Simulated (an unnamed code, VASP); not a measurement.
**ZrSe2 in two plane-wave programs**

One calculation is typed for both programs; each brings its own data sets. How far apart do they land? The cell is taken from a series of runs on this material, whose earlier steps may have relaxed, scaled, displaced or heated it; both programs get it as it stands.

Main program and level: unnamed code; plane waves, with VASP 6.6.1 beside it; PBE.

## (1) The structure

The cell holds 3 atoms: 1 Zr and 2 Se. Its edges and angles: a = 3.799 Å, b = 3.714 Å, c = 29.927 Å, α = 90.0°, β = 90.0°, γ = 120.8°. Vacuum lies along c.

As a file:

```xyz
3
Lattice="3.7989 0.0000 0.0000 -1.8994 3.1912 0.0000 0.0000 0.0000 29.9272" Properties=species:S:1:pos:R:3
Zr    0.0000    0.0000   10.0000
Se    0.0000    2.1444   11.6079
Se    1.8994    1.0468    8.3921
```

## (2) VASP: zone-centre phonons, PBE, pair 1

Second derivatives magnify differences that forces hide, and they need a tight electronic threshold.

Lines of VASP's logs that name or quote its potential files are left out.

INCAR reads:

```
SYSTEM = ZrSe2
PREC = Accurate
ENCUT = 500
EDIFF = 1E-08
NELM = 120
ISMEAR = 0
SIGMA = 0.02
LREAL = .FALSE.
ALGO = Normal
GGA = PE
NBANDS = 18
LASPH = .TRUE.
LORBIT = 11
LWAVE = .FALSE.
LCHARG = .FALSE.
ISIF = 2
LDIPOL = .TRUE.
IDIPOL = 3
DIPOL = 0.5 0.5 0.334
LVHAR = .TRUE.
IBRION = 8
GGA_COMPAT = .FALSE.
EFERMI = MIDGAP
NELMDL = -8
KPAR = 2
```

POSCAR reads:

```
ZrSe2
1.0
    3.7988919932      0.0000000000      0.0000000000
   -1.8994459966      3.1912388632      0.0000000000
    0.0000000000      0.0000000000     29.9272000000
Zr Se
1 2
Direct
    0.0000000000      0.0000000000      0.3341441899
    0.3359862933      0.6719725866      0.3878697019
    0.6640137067      0.3280274134      0.2804186779
```

KPOINTS reads:

```
Automatic mesh
0
Gamma
12 12 1
0 0 0
```

The projector-augmented-wave data sets are Zr_sv and Se (PBE family, release 64).

Started as:

```sh
$ mpirun -np 2 vasp_std
```

Numbers of over 12 decimals in the logs are rounded to 6 here.

The log of the run:

```text
[banner, memory and clock lines left out]
running    2 mpi-ranks, on    1 nodes
 distrk:  each k-point on    1 cores,    2 groups
 distr:  one band on    1 cores,    1 groups

 POSCAR found type information on POSCAR ZrSe
 POSCAR found :  2 types and       3 ions
 LDA part: xc-table for (Slater+PW92), standard interpolation
 POSCAR, INCAR and KPOINTS ok, starting setup
 FFT: planning ... GRIDC
 FFT: planning ... GRID_SOFT
 FFT: planning ... GRID
 WAVECAR not read
 entering main loop
       N       E                     dE             d eps       ncg     rms          rms(c)
DAV:   1     0.171514581628E+03    0.17151E+03   -0.95280E+03  1988   0.926E+02
DAV:   2    -0.440895394566E+00   -0.17196E+03   -0.16876E+03  2178   0.210E+02
DAV:   3    -0.203110004513E+02   -0.19870E+02   -0.19826E+02  2788   0.677E+01
DAV:   4    -0.211567193965E+02   -0.84572E+00   -0.84428E+00  2358   0.110E+01
DAV:   5    -0.211804693899E+02   -0.23750E-01   -0.23742E-01  2528   0.181E+00
DAV:   6    -0.211807784616E+02   -0.30907E-03   -0.30904E-03  2296   0.212E-01
DAV:   7    -0.211807851184E+02   -0.66568E-05   -0.66564E-05  2374   0.293E-02
DAV:   8    -0.211807854338E+02   -0.31544E-06   -0.31534E-06  2344   0.480E-03    0.131E+01
DAV:   9    -0.196456015198E+02    0.15352E+01   -0.57348E+00  1650   0.128E+01    0.530E+00
DAV:  10    -0.195757455577E+02    0.69856E-01   -0.57567E-01  2118   0.404E+00    0.211E+00
DAV:  11    -0.195728991372E+02    0.28464E-02   -0.84812E-02  2024   0.170E+00    0.488E-01
DAV:  12    -0.195712510470E+02    0.16481E-02   -0.90894E-03  2368   0.695E-01    0.203E-01
DAV:  13    -0.195702415864E+02    0.10095E-02   -0.13479E-03  2246   0.258E-01    0.962E-02
DAV:  14    -0.195701876923E+02    0.53894E-04   -0.51491E-05  2254   0.492E-02    0.303E-02
[...]
DAV:  22    -0.195706153336E+02   -0.77590E-05   -0.30556E-07  2016   0.126E-03    0.387E-04
DAV:  23    -0.195706193222E+02   -0.39886E-05   -0.86689E-08  1978   0.734E-04    0.147E-04
DAV:  24    -0.195706215696E+02   -0.22474E-05   -0.48840E-08  1790   0.487E-04    0.167E-04
DAV:  25    -0.195706220071E+02   -0.43743E-06   -0.95788E-10  1800   0.144E-04    0.356E-05
DAV:  26    -0.195706222156E+02   -0.20852E-06    0.19206E-10  1492   0.978E-05    0.411E-05
DAV:  27    -0.195706222473E+02   -0.31740E-07    0.12303E-09  1368   0.365E-05    0.139E-05
DAV:  28    -0.195706222624E+02   -0.15074E-07    0.12639E-09  1256   0.267E-05    0.348E-06
DAV:  29    -0.195706222644E+02   -0.20254E-08    0.13238E-09  1088   0.101E-05
   1 F= -.19570622E+02 E0= -.19570622E+02  d E =-.501362E-15
 Linear response reoptimize wavefunctions to high precision
DAV:   1    -0.195706222660E+02   -0.15659E-08    0.13273E-09  1228   0.680E-06
DAV:   2    -0.195706222660E+02    0.14552E-10    0.13238E-09  1028   0.236E-06
DAV:   3    -0.195706222660E+02   -0.72760E-11    0.13186E-09  1018   0.133E-06
 Linear response DOF=           6
 Linear response progress:
  Degree of freedom:   1/  6
       N       E                     dE             d eps       ncg     rms          rms(c)
RMM:   1    -0.714949018662E+00   -0.71495E+00    0.31153E+00  1735   0.147E+01
RMM:   2    -0.665210732049E+00    0.49738E-01   -0.20696E-01  2490   0.277E+00    0.217E-01
RMM:   3    -0.667659997096E+00   -0.24493E-02   -0.37354E-02  2856   0.847E-01    0.869E-02
RMM:   4    -0.670127646798E+00   -0.24676E-02   -0.81827E-03  3609   0.303E-01    0.541E-02
RMM:   5    -0.670474097180E+00   -0.34645E-03   -0.58077E-04  3604   0.100E-01    0.167E-02
RMM:   6    -0.670441462476E+00    0.32635E-04   -0.11342E-04  3758   0.489E-02    0.337E-03
RMM:   7    -0.670427744001E+00    0.13718E-04   -0.40186E-05  3855   0.261E-02    0.164E-03
RMM:   8    -0.670432792209E+00   -0.50482E-05   -0.24345E-05  3966   0.157E-02    0.978E-04
RMM:   9    -0.670441378289E+00   -0.85861E-05   -0.44616E-06  3895   0.104E-02    0.137E-04
RMM:  10    -0.670441774704E+00   -0.39642E-06   -0.25725E-06  4069   0.733E-03    0.193E-04
RMM:  11    -0.670441839279E+00   -0.64574E-07    0.78654E-08  4063   0.563E-03    0.292E-04
RMM:  12    -0.670441969048E+00   -0.12977E-06    0.83272E-07  4010   0.454E-03    0.242E-04
RMM:  13    -0.670442546553E+00   -0.57751E-06    0.22051E-06  4091   0.375E-03    0.272E-04
RMM:  14    -0.670443152933E+00   -0.60638E-06    0.21617E-06  4104   0.321E-03    0.300E-04
[...]
RMM:   3    -0.792429204490E+00    0.15503E-01   -0.69683E-02  2965   0.102E+00    0.208E-01
RMM:   4    -0.792872150358E+00   -0.44295E-03   -0.59478E-03  3180   0.363E-01    0.928E-02
RMM:   5    -0.794035220565E+00   -0.11631E-02   -0.26360E-03  3419   0.177E-01    0.573E-02
RMM:   6    -0.794625527484E+00   -0.59031E-03   -0.32455E-04  3456   0.790E-02    0.184E-02
RMM:   7    -0.794845175021E+00   -0.21965E-03   -0.10425E-04  3579   0.415E-02    0.636E-03
RMM:   8    -0.795001892750E+00   -0.15672E-03   -0.41235E-05  3509   0.236E-02    0.269E-03
RMM:   9    -0.795064037851E+00   -0.62145E-04   -0.32294E-05  3833   0.137E-02    0.189E-03
RMM:  10    -0.795136929659E+00   -0.72892E-04   -0.38696E-05  3590   0.113E-02    0.100E-03
RMM:  11    -0.795179617650E+00   -0.42688E-04   -0.33867E-05  3769   0.857E-03    0.545E-04
RMM:  12    -0.795179159964E+00    0.45769E-06   -0.26656E-05  3842   0.653E-03    0.434E-04
[...]
RMM:  36    -0.795146541605E+00   -0.17666E-07   -0.38246E-06  3233   0.626E-04    0.187E-04
RMM:  37    -0.795146549355E+00   -0.77504E-08   -0.39006E-06  3089   0.585E-04    0.200E-04
RMM:  38    -0.795146563940E+00   -0.14585E-07   -0.32993E-06  3124   0.547E-04    0.212E-04
RMM:  39    -0.795146586061E+00   -0.22121E-07   -0.34487E-06  3225   0.512E-04    0.224E-04
RMM:  40    -0.795146584372E+00    0.16886E-08   -0.29254E-06  2750   0.478E-04    0.235E-04
 first order change of Fermi-energy   0.22250E+00
 force on displaced ion       1 direction 3 :   0.000  -0.593 -39.313
 Linear response progress:
  Degree of freedom:   4/  6
       N       E                     dE             d eps       ncg     rms          rms(c)
RMM:   1    -0.861712712607E-01   -0.86171E-01   -0.17966E-02  6814   0.130E+00
RMM:   2    -0.794384812465E-01    0.67328E-02   -0.76442E-03  5228   0.396E-01    0.927E-02
RMM:   3    -0.798355397234E-01   -0.39706E-03   -0.10736E-03  5738   0.136E-01    0.537E-02
RMM:   4    -0.803363730388E-01   -0.50083E-03   -0.34992E-04  5647   0.846E-02    0.108E-02
RMM:   5    -0.803442883122E-01   -0.79153E-05   -0.11774E-04  6306   0.352E-02    0.622E-03
RMM:   6    -0.803509411235E-01   -0.66528E-05   -0.21935E-05  6513   0.150E-02    0.331E-03
RMM:   7    -0.803647129162E-01   -0.13772E-04   -0.54709E-06  6677   0.708E-03    0.215E-03
RMM:   8    -0.803676569803E-01   -0.29441E-05   -0.14336E-05  6776   0.375E-03    0.493E-04
RMM:   9    -0.803707767528E-01   -0.31198E-05    0.91596E-06  6895   0.190E-03    0.287E-04
RMM:  10    -0.803703730285E-01    0.40372E-06   -0.32546E-06  7074   0.951E-04    0.105E-04
RMM:  11    -0.803704627090E-01   -0.89680E-07    0.28816E-06  7067   0.510E-04    0.749E-05
RMM:  12    -0.803704133471E-01    0.49362E-07   -0.12911E-06  7022   0.287E-04    0.301E-05
RMM:  13    -0.803703675238E-01    0.45823E-07    0.78013E-07  6971   0.169E-04    0.196E-05
RMM:  14    -0.803704053500E-01   -0.37826E-07   -0.48281E-07  7133   0.106E-04    0.818E-06
RMM:  15    -0.803704339709E-01   -0.28621E-07    0.25110E-07  7209   0.687E-05    0.552E-06
RMM:  16    -0.803704317605E-01    0.22105E-08   -0.99449E-08  7163   0.481E-05    0.326E-06
 first order change of Fermi-energy  -0.44474E-03
 force on displaced ion       2 direction 1 :  -3.303   0.007  -0.001
 Linear response progress:
  Degree of freedom:   5/  6
       N       E                     dE             d eps       ncg     rms          rms(c)
RMM:   1    -0.854521481276E-01   -0.85452E-01   -0.18844E-02  3985   0.130E+00
RMM:   2    -0.787892821778E-01    0.66629E-02   -0.78924E-03  3080   0.395E-01    0.920E-02
RMM:   3    -0.791853157690E-01   -0.39603E-03   -0.11697E-03  3353   0.137E-01    0.536E-02
RMM:   4    -0.796857996376E-01   -0.50048E-03   -0.33883E-04  3260   0.840E-02    0.107E-02
RMM:   5    -0.796966913108E-01   -0.10892E-04   -0.11276E-04  3707   0.346E-02    0.646E-03
RMM:   6    -0.797023004232E-01   -0.56091E-05   -0.22042E-05  3815   0.153E-02    0.310E-03
RMM:   7    -0.797147488601E-01   -0.12448E-04   -0.10543E-05  3894   0.716E-03    0.183E-03
RMM:   8    -0.797183390589E-01   -0.35902E-05   -0.12966E-05  3908   0.384E-03    0.560E-04
RMM:   9    -0.797199835783E-01   -0.16445E-05    0.60879E-06  4097   0.203E-03    0.294E-04
RMM:  10    -0.797209263544E-01   -0.94278E-06   -0.36647E-06  4031   0.110E-03    0.780E-05
RMM:  11    -0.797206756269E-01    0.25073E-06    0.23651E-06  4131   0.605E-04    0.599E-05
RMM:  12    -0.797208202009E-01   -0.14457E-06   -0.16469E-06  4040   0.352E-04    0.258E-05
RMM:  13    -0.797207680079E-01    0.52193E-07    0.37553E-07  4113   0.207E-04    0.959E-06
RMM:  14    -0.797207513800E-01    0.16628E-07   -0.56065E-07  4167   0.125E-04    0.891E-06
RMM:  15    -0.797207997038E-01   -0.48324E-07    0.14126E-07  3988   0.829E-05    0.554E-06
RMM:  16    -0.797208080376E-01   -0.83338E-08   -0.13965E-07  4132   0.589E-05    0.223E-06
RMM:  17    -0.797208134638E-01   -0.54262E-08    0.83688E-08  4016   0.457E-05    0.296E-06
 first order change of Fermi-energy  -0.13194E+00
 force on displaced ion       2 direction 2 :   0.000  -3.332  -0.293
 Linear response progress:
  Degree of freedom:   6/  6
       N       E                     dE             d eps       ncg     rms          rms(c)
RMM:   1    -0.143312754876E+00   -0.14331E+00   -0.10902E-01  4073   0.162E+00
RMM:   2    -0.112271828176E+00    0.31041E-01   -0.16201E-02  3081   0.590E-01    0.201E-01
RMM:   3    -0.109743172864E+00    0.25287E-02   -0.59307E-03  2915   0.274E-01    0.127E-01
RMM:   4    -0.109667217947E+00    0.75955E-04   -0.55976E-04  3185   0.101E-01    0.704E-02
RMM:   5    -0.109904448686E+00   -0.23723E-03   -0.19270E-04  3424   0.557E-02    0.120E-02
RMM:   6    -0.110002530673E+00   -0.98082E-04   -0.65545E-05  3850   0.259E-02    0.641E-03
RMM:   7    -0.110036739203E+00   -0.34209E-04   -0.84065E-06  3767   0.127E-02    0.403E-03
RMM:   8    -0.110097273602E+00   -0.60534E-04   -0.48003E-06  3626   0.819E-03    0.151E-03
RMM:   9    -0.110115628516E+00   -0.18355E-04   -0.44125E-06  3986   0.427E-03    0.939E-04
RMM:  10    -0.110150855285E+00   -0.35227E-04    0.30554E-07  3503   0.344E-03    0.486E-04
RMM:  11    -0.110163123333E+00   -0.12268E-04   -0.32002E-06  3778   0.202E-03    0.301E-04
RMM:  12    -0.110169903782E+00   -0.67804E-05   -0.23670E-07  3695   0.139E-03    0.185E-04
RMM:  13    -0.110170856190E+00   -0.95241E-06   -0.11452E-06  3730   0.115E-03    0.158E-04
RMM:  14    -0.110170575630E+00    0.28056E-06    0.20958E-06  3884   0.702E-04    0.845E-05
[...]
RMM:  19    -0.110167163968E+00    0.76883E-07    0.42923E-08  4042   0.703E-05    0.518E-06
RMM:  20    -0.110167137887E+00    0.26081E-07    0.98035E-09  3823   0.552E-05    0.150E-06
RMM:  21    -0.110167175170E+00   -0.37283E-07   -0.86860E-08  4081   0.429E-05    0.120E-06
RMM:  22    -0.110167241979E+00   -0.66809E-07   -0.41495E-08  3791   0.374E-05    0.104E-06
RMM:  23    -0.110167294193E+00   -0.52214E-07   -0.67142E-08  3868   0.345E-05    0.989E-07
RMM:  24    -0.110167343472E+00   -0.49279E-07   -0.37773E-08  3663   0.332E-05    0.482E-07
RMM:  25    -0.110167375531E+00   -0.32059E-07   -0.35103E-08  3643   0.322E-05    0.240E-07
RMM:  26    -0.110167379329E+00   -0.37972E-08   -0.36244E-08  3126   0.313E-05    0.128E-07
 first order change of Fermi-energy   0.14669E-01
 force on displaced ion       2 direction 3 :   0.000  -0.292  -2.377
 Linear response finished
```

Parts of OUTCAR (step 2):

```text
ion  position               nearest neighbor table
   1  0.000  0.000  0.334-   2 2.68   3 2.68   3 2.70   2 2.70   2 2.70   3 2.70
   2  0.336  0.672  0.388-   1 2.68   1 2.70   1 2.70
   3  0.664  0.328  0.280-   1 2.68   1 2.70   1 2.70

  LATTYP: Found a base centered orthorhombic cell.
 ALAT       =     3.7988919932
 B/A-ratio  =     1.6800892834
 C/A-ratio  =     7.8778759843

 Subroutine GETGRP returns: Found  4 space group operations
 (whereof  2 operations were pure point group operations)

The static configuration has the point symmetry C_1h.
 The point group associated with its full space group is C_2h.

 Found     43 irreducible k-points:

   k-points           NKPTS =     43   k-points in BZ     NKDIM =     43   number of bands    NBANDS=     18

   dimension x,y,z NGX =    28 NGY =   28 NGZ =  224
   dimension x,y,z NGXF=    56 NGYF=   56 NGZF=  448

   ENCUT  =  500.0 eV  36.75 Ry    6.06 a.u.   6.93  6.77 54.56*2*pi/ulx,y,z

   NELECT =      24.0000    total number of electrons

 k-points in reciprocal lattice and weights: Automatic mesh
   0.00000000  0.00000000  0.00000000       0.007
   0.08333333  0.00000000  0.00000000       0.028
   0.16666667  0.00000000  0.00000000       0.028
   0.25000000 -0.00000000  0.00000000       0.028
   0.33333333 -0.00000000  0.00000000       0.028
   0.41666667  0.00000000  0.00000000       0.028
   0.50000000 -0.00000000  0.00000000       0.014
   0.00000000  0.08333333  0.00000000       0.014
   0.08333333  0.08333333  0.00000000       0.028
[...]
0.16666667  0.41666667  0.00000000       0.014
   0.00000000  0.50000000  0.00000000       0.007

 dipolmoment           0.000000      0.000000     -0.000000 electrons x Angstroem

 average (electrostatic) potential at core
       1 -87.8377       2 -61.0354       3 -61.0354

  Total        0.3888909      1.5978595      0.0468123      0.0000000      0.0026912      0.0000000
  in kB        1.7173389      7.0561343      0.2067229      0.0000000      0.0118842      0.0000000
  external PRESSURE =       2.9933987 kB  Pullay stress =       0.0000000 kB

  energy-cutoff  :      500.00
  volume of cell :      362.81
      direct lattice vectors                 reciprocal lattice vectors
     3.798891993  0.000000000  0.000000000     0.263234649  0.156678964  0.000000000
    -1.899445997  3.191238863  0.000000000     0.000000000  0.313357929  0.000000000
     0.000000000  0.000000000 29.927200000     0.000000000  0.000000000  0.033414419

 POSITION                                       TOTAL-FORCE (eV/Angst)
 -----------------------------------------------------------------------------------
      0.00000      0.00000     10.00000         0.000000      0.000000      0.000000
      0.00000      2.14443     11.60785         0.000000      0.000843      0.017659
      1.89945      1.04681      8.39215        -0.000000     -0.000843     -0.017659
 -----------------------------------------------------------------------------------
    total drift:                               -0.000000      0.000000     -0.000001

 Eigenvectors and eigenvalues of the dynamical matrix
 ----------------------------------------------------

   1 f  =   10.574500 THz    66.441542 2PiTHz  352.727346 cm-1    43.732598 meV
             X         Y         Z           dx          dy          dz
      0.000000  0.000000 10.000000     0.000000   -0.018698   -0.975595
      0.000000  2.144425 11.607854     0.000000    0.010176    0.154365
      1.899446  1.046814  8.392146    -0.000000    0.010176    0.154365

   2 f  =    5.641076 THz    35.443924 2PiTHz  188.166033 cm-1    23.329604 meV
             X         Y         Z           dx          dy          dz
      0.000000  0.000000 10.000000    -0.000000   -0.000000    0.000000
      0.000000  2.144425 11.607854    -0.000000   -0.037043   -0.706136
      1.899446  1.046814  8.392146     0.000000    0.037043    0.706136

   3 f  =    4.203245 THz    26.409769 2PiTHz  140.205171 cm-1    17.383218 meV
             X         Y         Z           dx          dy          dz
      0.000000  0.000000 10.000000    -0.000000    0.000000    0.000000
      0.000000  2.144425 11.607854     0.000000    0.706136   -0.037043
      1.899446  1.046814  8.392146    -0.000000   -0.706136    0.037043

   4 f  =    4.175101 THz    26.232930 2PiTHz  139.266362 cm-1    17.266820 meV
             X         Y         Z           dx          dy          dz
      0.000000  0.000000 10.000000     0.000000   -0.000000    0.000000
      0.000000  2.144425 11.607854     0.707107   -0.000000   -0.000000
      1.899446  1.046814  8.392146    -0.707107    0.000000    0.000000

   5 f  =    2.924589 THz    18.375735 2PiTHz   97.553790 cm-1    12.095123 meV
             X         Y         Z           dx          dy          dz
      0.000000  0.000000 10.000000     0.804546   -0.000000    0.000000
      0.000000  2.144425 11.607854    -0.419944    0.000000    0.000000
      1.899446  1.046814  8.392146    -0.419944    0.000000    0.000000

   6 f  =    2.885844 THz    18.132296 2PiTHz   96.261411 cm-1    11.934888 meV
             X         Y         Z           dx          dy          dz
      0.000000  0.000000 10.000000     0.000000    0.804948   -0.031548
      0.000000  2.144425 11.607854    -0.000000   -0.418313   -0.023367
      1.899446  1.046814  8.392146    -0.000000   -0.418313   -0.023367

   7 f/i=    0.040974 THz     0.257446 2PiTHz    1.366738 cm-1     0.169454 meV
             X         Y         Z           dx          dy          dz
      0.000000  0.000000 10.000000     0.593891   -0.000000   -0.000000
      0.000000  2.144425 11.607854     0.568900   -0.000000   -0.000000
      1.899446  1.046814  8.392146     0.568900   -0.000000   -0.000000

   8 f/i=    0.046368 THz     0.291340 2PiTHz    1.546677 cm-1     0.191763 meV
             X         Y         Z           dx          dy          dz
      0.000000  0.000000 10.000000     0.000000    0.592251    0.000776
      0.000000  2.144425 11.607854     0.000000    0.569753    0.000764
      1.899446  1.046814  8.392146     0.000000    0.569753    0.000764

   9 f/i=    4.853127 THz    30.493096 2PiTHz  161.882888 cm-1    20.070911 meV
             X         Y         Z           dx          dy          dz
      0.000000  0.000000 10.000000    -0.000000   -0.030802   -0.217297
      0.000000  2.144425 11.607854    -0.000000    0.017083   -0.689656
      1.899446  1.046814  8.392146    -0.000000    0.017083   -0.689656

 ELASTIC MODULI CONTR FROM IONIC RELAXATION (kBar)
 Direction    XX          YY          ZZ          XY          YZ          ZX
 --------------------------------------------------------------------------------
 XX         -77.2533    -46.3948   -120.6549     -0.0000     43.0477      0.0000
 YY         -46.3948    -83.4694   -122.9406     -0.0000    -54.5947      0.0000
 ZZ        -120.6549   -122.9406   -234.2673     -0.0000     -5.7989      0.0000
 XY          -0.0000     -0.0000     -0.0000    -16.0304     -0.0000     43.9884
 YZ          43.0477    -54.5947     -5.7989     -0.0000   -140.3714      0.0000
 ZX           0.0000      0.0000      0.0000     43.9884      0.0000   -120.7067
 --------------------------------------------------------------------------------

 vacuum level on the upper side and lower side of the slab         2.075         2.075
```

## Going back: the dipole correction in a response run

The input of VASP's phonon run in step 2 combines linear response (IBRION = 8) with the dipole correction (LDIPOL). VASP doesn't warn of that, but in this version the combination can spoil the modes that move atoms along the normal. The modes show it: a free slab can be moved in any direction at no cost, so three of them must be zero, yet only two lie within 10 cm⁻¹ of zero.

The rerun leaves the dipole correction out. Changes to INCAR:

```diff
-LDIPOL = .TRUE.
-IDIPOL = 3
-DIPOL = 0.5 0.5 0.334
-LVHAR = .TRUE.
-KPAR = 2
+KPAR = 8
```

KPAR shares the k points among the ranks. The runs side by side:

| run | LDIPOL |
| --- | --- |
| first run | on |
| rerun | off |
| finite displacements | on |

The modes in cm⁻¹, with imaginary ones negative and each column sorted, so that a row need not be the same vibration throughout:

| no. | first run | rerun | finite displacements |
| --- | --- | --- | --- |
| 1 | -161.9 | -0.2 | -0.2 |
| 2 | -1.5 | -0.1 | -0.1 |
| 3 | -1.4 | 0.0 | 0.0 |
| 4 | 96.3 | 93.2 | 93.2 |
| 5 | 97.6 | 95.8 | 96.0 |
| 6 | 139.3 | 139.3 | 139.2 |
| 7 | 140.2 | 140.2 | 140.3 |
| 8 | 188.2 | 188.1 | 188.1 |
| 9 | 352.7 | 257.7 | 258.1 |

Finite displacements (IBRION = 6) are an independent check, and do work with the dipole correction. Row by row, the rerun and that check differ by at most 0.4 cm⁻¹. The first run was on 2 MPI ranks of AMD EPYC 9R45 (Zen 5), shared host. The new runs used another build of VASP 6.6.1, on 8 MPI ranks of AMD EPYC (Zen 4) in a virtual machine, shared host.

Row by row, the first run and the rerun differ most at no. 1 (-161.9 against -0.2 cm⁻¹) and no. 9 (352.7 against 257.7 cm⁻¹). The new values replace the first ones. The other numbers above are still those of the first settings.

[end of part 1 of 2]

[Lines on the potential files, build, host, timing and source positions are cut from VASP's logs without a mark.]

[Logs are printed without paths, hosts, clocks, repeated set-up lines and the standing remarks that a program may print on its own settings, such as how far it seeks lower states.]

[Hosts, paths, dates, database ids (printed as entryN), source tags and the programs' standing remarks are cut or masked in the printed files.]

[VASP runs that did not converge can be left out without a line of their own.]
